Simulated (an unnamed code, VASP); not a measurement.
# Te2Mo: VASP beside the unnamed code, part 3 of 3

Wanted: the spread between two codes on one cell, functional and k mesh. The cell is taken from a series of runs on this material, whose earlier steps may have relaxed, scaled, displaced or heated it; both programs get it as it stands.

VASP 6.6.1 and the unnamed code.

So far: VASP: zone-centre phonons, PBEsol, pair 1; the unnamed code: zone-centre phonons, PBEsol, pair 1; Differences; the unnamed code: zone-centre phonons, PBEsol, pair 2; VASP: zone-centre phonons, PBEsol, pair 2; Comparison.

## Step 8: VASP: zone-centre phonons, PBEsol, pair 3

Level of this step: PBEsol, no spin polarisation; plane waves and PAW (Mo_sv, Te) (VASP).

Second derivatives magnify differences that forces hide, and they need a tight electronic threshold.

Input file INCAR:

```
SYSTEM = Te2Mo
PREC = Accurate
ENCUT = 500
EDIFF = 1E-08
NELM = 120
ISMEAR = 0
SIGMA = 0.01
LREAL = .FALSE.
ALGO = Normal
GGA = PS
NBANDS = 19
LASPH = .TRUE.
LORBIT = 11
LWAVE = .FALSE.
LCHARG = .FALSE.
ISIF = 2
LDIPOL = .TRUE.
IDIPOL = 3
DIPOL = 0.5 0.5 0.323
LVHAR = .TRUE.
IBRION = 8
GGA_COMPAT = .FALSE.
EFERMI = MIDGAP
NELMDL = -8
KPAR = 2
```

Input file POSCAR:

```
Te2Mo
1.0
    3.4560663264      0.0000000000      0.0000000000
   -1.7280331632      3.0232739756      0.0000000000
    0.0000000000      0.0000000000     31.0000000000
Mo Te
1 2
Direct
    0.3338743585      0.6677487170      0.3225806452
    0.6663961541      0.3327923082      0.3809738620
    0.6663961541      0.3327923082      0.2641874283
```

Input file KPOINTS:

```
Automatic mesh
0
Gamma
9 9 1
0 0 0
```

The projector-augmented-wave data sets are Mo_sv and Te (PBE family, release 64).

On the command line:

```sh
> mpirun -np 2 vasp_std
```

Numbers of over 12 decimals in the logs are rounded to 6 here.

The program printed:

```text
[... set-up lines as in an earlier step ...]
 entering main loop
       N       E                     dE             d eps       ncg     rms          rms(c)
DAV:   1     0.129445337712E+03    0.12945E+03   -0.11951E+04  1350   0.964E+02
DAV:   2    -0.941527535596E+01   -0.13886E+03   -0.13596E+03  1344   0.193E+02
DAV:   3    -0.201588843705E+02   -0.10744E+02   -0.10662E+02  1355   0.470E+01
DAV:   4    -0.203736721649E+02   -0.21479E+00   -0.21422E+00  1410   0.676E+00
[...]
DAV:  28    -0.196108485384E+02   -0.90246E-07    0.27843E-09   720   0.616E-05    0.712E-05
DAV:  29    -0.196108485949E+02   -0.56543E-07    0.25846E-09   733   0.917E-05    0.424E-05
DAV:  30    -0.196108486027E+02   -0.78244E-08    0.30198E-09   632   0.238E-05
   1 F= -.19610849E+02 E0= -.19610849E+02  d E =0.000000E+00
 Linear response reoptimize wavefunctions to high precision
DAV:   1    -0.196108486068E+02   -0.40955E-08    0.30204E-09   682   0.193E-05
DAV:   2    -0.196108486069E+02   -0.60027E-10    0.30472E-09   634   0.492E-06
[...]
RMM:  10    -0.367860896462E-01    0.10909E-06   -0.19641E-08  1737   0.645E-05    0.126E-05
RMM:  11    -0.367860577396E-01    0.31907E-07    0.58919E-09  1743   0.318E-05    0.675E-06
RMM:  12    -0.367860493720E-01    0.83676E-08    0.49218E-09  1754   0.228E-05    0.313E-06
 first order change of Fermi-energy  -0.59111E-02
 force on displaced ion       2 direction 2 :   0.000  -6.922   0.096
 Linear response progress:
  Degree of freedom:   6/  6
       N       E                     dE             d eps       ncg     rms          rms(c)
RMM:   1    -0.120421083537E+00   -0.12042E+00   -0.17962E-02  2458   0.169E+00
RMM:   2    -0.869386853680E-01    0.33482E-01   -0.13599E-02  1639   0.563E-01    0.333E-01
RMM:   3    -0.819933354086E-01    0.49453E-02   -0.21247E-02  1622   0.450E-01    0.240E-01
RMM:   4    -0.800898619034E-01    0.19035E-02   -0.13666E-03  1469   0.167E-01    0.115E-01
[...]
RMM:  24    -0.804895401297E-01   -0.18802E-07    0.15315E-08  1120   0.193E-05    0.483E-07
RMM:  25    -0.804895917729E-01   -0.51643E-07   -0.69086E-09  1520   0.202E-05    0.298E-07
RMM:  26    -0.804895941485E-01   -0.23756E-08    0.17727E-08   943   0.187E-05    0.316E-07
 first order change of Fermi-energy   0.11461E+01
 force on displaced ion       2 direction 3 :  -0.000   0.096  -6.987
 Linear response finished
```

OUTCAR, selected parts (step 8):

```text
  Total        0.6738145      0.1729332      0.1015488      0.0000000      0.0000000      0.0000000
  in kB        3.3329564      0.8553972      0.5023009      0.0000000      0.0000000      0.0000000
  external PRESSURE =       1.5635515 kB  Pullay stress =       0.0000000 kB

 POSITION                                       TOTAL-FORCE (eV/Angst)
 -----------------------------------------------------------------------------------
     -0.00000      2.01879     10.00000         0.000000      0.000470      0.000000
      1.72803      1.00612     11.81019         0.000000     -0.000235      0.030583
      1.72803      1.00612      8.18981         0.000000     -0.000235     -0.030583
 -----------------------------------------------------------------------------------
    total drift:                               -0.000000     -0.000084      0.000000

[... 1 part as in an earlier step ...]

[... 1 further part left out ...]
```

## Step 9: unnamed code: zone-centre phonons, PBEsol, pair 3

The same cell, functional and mesh now go to the unnamed code, which takes its cutoff from its data sets.

The cell is taken from a series of runs on this material, whose earlier steps may have relaxed, scaled, displaced or heated it; both programs get it as it stands.

Input file input.yaml:

```yaml
crystal:
  lattice:
    - [3.4560663264, 0.0, 0.0]
    - [-1.7280331632, 3.0232739756, 0.0]
    - [0.0, 0.0, 31.0]
  atoms:
    - { symbol: Mo, position: [0.3338743585, 0.667748717, 0.3225806452] }
    - { symbol: Te, position: [0.6663961541, 0.3327923082, 0.380973862] }
    - { symbol: Te, position: [0.6663961541, 0.3327923082, 0.2641874283] }
  periodic: [true, true, false]
kpoints:
  mp_grid: { grid: [9, 9, 1] }
hamiltonian:
  xc: pbesol
  pseudopotentials: { kind: paw, paw: { folder: soft_1 }, xc_functional: pbe }
scf:
  occupations: { method: fixed }
output:
  eigenvalues: true
phonons:
  method: dfpt
```

On the command line:

```sh
> dft run input.yaml --threads 4 --pin off --max-ram 16384MiB --backend cpu --events-out ev --progress --plain --runs-dir out
```

The program printed:

```text
[...]
Crystal: 3 atoms, lattice volume = 323.908 Å³
Basis set: ecut = 420 eV, 6301 PW (Γ), exchange–correlation on 48×48×432 points (8 copies of the dense FFT grid, shifted against one another)
Bands: 28, of which v1, the nominal top of the filled ones, is band 23 counted from 1 (22 counted from 0)
Symmetry: 4 space group operations
[...]
k-point 24: bands = [... 19 lower, -7.8268, -7.1797, -6.1332, -5.3111, -3.5700, -2.9729, -2.7992, -1.2232, ... 1 higher]
  ° read free of the cell's end (the report's vacuum.weakly_bound_levels)
[...]
ASR residual: 1.560e-4 → 0.000e0 eV/Å²; symmetrization residual: 4.733e-5 eV/Å²
[...]
ASR residual per site (eV/Å²): 1.56e-4 4.50e-5 4.98e-5
  Γ frequencies (cm⁻¹): 0.00 0.00 0.00 118.23 118.45 173.40 238.25 239.28 295.82
[...]
[key lines of the parts left out:]
SCF converged after 13 iterations
Free energy (F): -18701.482292 eV
Fermi energy:    -4.905177 eV
```

It took 69 s on 4 threads of Arm Neoverse V1, shared host; peak memory 1.2 GiB.

## Step 10: Side by side

What differs besides the data sets and the points named for the pairs above, as far as they apply: the data sets hold 46 valence electrons in the unnamed code (on its PAW soft_1 files) and 26 in VASP. Total energies have different zeros and are not compared.

Compared:

| quantity | unnamed code | VASP | difference |
| --- | --- | --- | --- |
| frequency 1 of the sorted lists (cm⁻¹) | 0.0 | -111.3 | +111.3 |

That frequency is where the two lists differ most. Here are all the zone-centre modes by rising frequency (cm⁻¹; imaginary ones negative). Three are rigid translations and should lie at zero:

| program | modes |
| --- | --- |
| unnamed code | 0.0, 0.0, 0.0, 118.2, 118.5, 173.4, 238.2, 239.3, 295.8 |
| VASP | -111.3, 0.0, 0.0, 118.3, 118.5, 174.0, 238.3, 239.3, 390.1 |

Not compared: the zone-centre modes one by one (VASP has an acoustic mode far from zero). Where the cell holds vacuum, a pressure given here is an average over it and none of the material.

## Step 11: Results

```yaml
difference_in_frequency_1_of_the_sorted_lists_zone_centre_phonons_pbesol_pair_1: 112 cm⁻¹
difference_in_frequency_1_of_the_sorted_lists_zone_centre_phonons_pbesol_pair_2: 112 cm⁻¹
difference_in_frequency_1_of_the_sorted_lists_zone_centre_phonons_pbesol_pair_3: 111 cm⁻¹
```

The difference in frequency 1 of the sorted lists is 112 cm⁻¹ (zone-centre phonons, PBEsol, pair 1). The data sets hold unlike numbers of valence electrons (46 in the unnamed code and 26 in VASP), so part of the differences may come from the potentials. What causes the difference of the zone-centre phonons, PBEsol, pair 1 pair stays open here. What causes the difference of the zone-centre phonons, PBEsol, pair 2 pair stays open here. What causes the difference of the zone-centre phonons, PBEsol, pair 3 pair stays open here. How closely two codes agree says nothing of how well the functional describes the real material.

## Correction: the dipole correction in a response run

The input of VASP's phonon run in step 8 combines linear response (IBRION = 8) with the dipole correction (LDIPOL). VASP doesn't warn of that, but in this version the combination can spoil the modes that move atoms along the normal. The modes show it: a free slab can be moved in any direction at no cost, so three of them must be zero, yet only two lie within 10 cm⁻¹ of zero.

The rerun leaves the dipole correction out. Changes to INCAR:

```diff
-LDIPOL = .TRUE.
-IDIPOL = 3
-DIPOL = 0.5 0.5 0.323
-LVHAR = .TRUE.
-KPAR = 2
+KPAR = 8
```

KPAR shares the k points among the ranks. The runs of the test:

| run | LDIPOL |
| --- | --- |
| first run | on |
| rerun | off |
| finite displacements | on |

The modes in cm⁻¹, with imaginary ones negative and each column sorted, so that a row need not be the same vibration throughout:

| no. | first run | rerun | finite displacements | unnamed code, unchanged |
| --- | --- | --- | --- | --- |
| 1 | -111.3 | 0.0 | 0.0 | 0.0 |
| 2 | 0.0 | 0.0 | 0.0 | 0.0 |
| 3 | 0.0 | 0.0 | 0.0 | 0.0 |
| 4 | 118.3 | 118.3 | 118.3 | 118.2 |
| 5 | 118.5 | 118.5 | 118.5 | 118.5 |
| 6 | 174.0 | 174.0 | 174.0 | 173.4 |
| 7 | 238.3 | 238.3 | 238.3 | 238.2 |
| 8 | 239.3 | 239.3 | 239.3 | 239.3 |
| 9 | 390.1 | 296.7 | 296.8 | 295.8 |

Finite displacements (IBRION = 6) are an independent check, and do work with the dipole correction. Row by row, the rerun and that check differ by at most 0.2 cm⁻¹. Differences are taken before rounding. The first run was on 2 MPI ranks of AMD EPYC 7R43 (Zen 3), shared host. The new runs used another build of VASP 6.6.1, on 8 MPI ranks of AMD EPYC (Zen 3) in a virtual machine, shared host.

Other runs of this study shared this setting, and were rerun too (modes are numbered from the lowest):

| run | quantity | first | rerun |
| --- | --- | --- | --- |
| PBEsol phonon run, first cell vector 3.421 Å | mode 1 (cm⁻¹) | -112.0 | 0.0 |
|  | mode 9 (cm⁻¹) | 391.3 | 297.2 |
| PBEsol phonon run, first cell vector 3.491 Å | mode 1 (cm⁻¹) | -112.0 | -0.1 |
|  | mode 9 (cm⁻¹) | 391.3 | 297.2 |

Row by row, the first run and the rerun differ most at no. 1 (-111.3 against 0.0 cm⁻¹) and no. 9 (390.1 against 296.7 cm⁻¹). Row by row, the rerun and the unnamed code differ by at most 0.9 cm⁻¹. The new values replace the first ones. The other numbers above are still those of the first settings.

[Lines on the potential files, build, host, timing and source positions are cut from VASP's logs without a mark.]

[Logs are printed without paths, hosts, clocks, repeated set-up lines and the standing remarks that a program may print on its own settings, such as how far it seeks lower states.]

[Hosts, paths, dates, database ids (printed as entryN), source tags and the programs' standing remarks are cut or masked in the printed files.]

[VASP runs that did not converge can be left out without a line of their own.]
